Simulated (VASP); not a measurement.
Wanted: the native input for a VASP 6.6.1 run.

```yaml
Task: relaxation of cell and atoms
Functional: LDA
Potentials_or_basis: VASP PAW LDA potentials, release 64 (Mg_sv)
Cutoff: 600 eV
k_mesh: 12 × 12 × 6
Occupations: gaussian, width 0.1 eV
Spin: no spin polarisation
Dipole_correction: no
Further_INCAR_settings: ALGO = Normal; EDIFF = 1e-07; IBRION = 2; EDIFFG = -0.002; NSW = 100; ISIF = 3
```

The structure of Mg lies in POSCAR:

```
Mg
1.0
    3.2093000000      0.0000000000      0.0000000000
   -1.6046500000      2.7793353300      0.0000000000
    0.0000000000      0.0000000000      5.2103000000
Mg
2
Direct
    0.3333333300      0.6666666700      0.2500000000
    0.6666666700      0.3333333300      0.7500000000
```

These files were run (other wordings do the same):

INCAR

```
SYSTEM = Mg
PREC = Accurate
ENCUT = 600
EDIFF = 1E-7
ISMEAR = 0
SIGMA = 0.1
LREAL = .False.
LASPH = .True.
NELM = 120
ALGO = Normal
ISIF = 3
LWAVE = .False.
LCHARG = .False.
GGA = CA
IBRION = 2
NSW = 100
EDIFFG = -0.002
GGA_COMPAT = .False.
NELMIN = 4
```

KPOINTS

```
Automatic mesh
0
Gamma
  12 12 6
  0 0 0
```

Potentials or basis: VASP PAW LDA potentials, release 64 (Mg_sv).

The run is started by

```sh
$ cat potpaw_LDA.64/Mg_sv/POTCAR > POTCAR
$ mpirun -np 1 vasp_std > vasp.out
```

It gave:

| Quantity | Value |
| --- | --- |
| Relaxed volume | 21.35 Å³/atom |
| Relaxed cell | a = 3.135 Å, b = 3.135 Å, c = 5.018 Å, α = 90.00°, β = 90.00°, γ = 120.00° |
| Space group after relaxing (to 0.1 Å) | P6_3/mmc (No. 194) |
| Energy gained by relaxing | 18.1 meV/atom |
| Ionic steps | 9 |
| Pressure after relaxing | 0.0 GPa |
| Band gap on the k mesh | zero (bands 10 and 11 overlap by 2.11 eV) |

Caveat: the cutoff is under 1.25 times the usual one of these potentials, so pressure, stress and relaxed cells hold a basis-set (Pulay) error.

It took 110 s on 1 thread of Intel(R) Xeon(R) 6975P-C (Granite Rapids) (shared host), peak memory 0.18 GiB.

A closer look at the VASP input:

A setting needs another look in the VASP run above. ENCUT = 600 eV leaves little margin over the default cutoff (ENMAX) of the Mg_sv potential. An incomplete basis shows most in the stress, where it acts as a false pressure (Pulay stress), and so also in a relaxed cell. The usual choice for stresses is about 1.3 times the largest ENMAX.

The run was repeated with this line in the INCAR, and nothing else changed:

```
ENCUT = 650
```

|  | first run | second run |
| --- | --- | --- |
| relaxed volume per atom (Å³) | 21.35 | 21.24 |
| relaxed length of the first cell vector (Å) | 3.135 | 3.128 |
| relaxed length of the third cell vector (Å) | 5.018 | 5.012 |

With the change the relaxed volume per atom shrinks by 0.11 Å³ (0.5 %). As far as this setting goes, the second run's values are the better ones. But the second run ends far from its input cell, whose plane waves it kept, so it should be relaxed again from there. The other settings and the input cell are as before, and weren't tested.

Both runs used VASP 6.6.1, the later one in a build with local bug fixes that don't change this comparison. The second took 128 s on one core of an Intel Xeon 6975P-C, on a shared host.
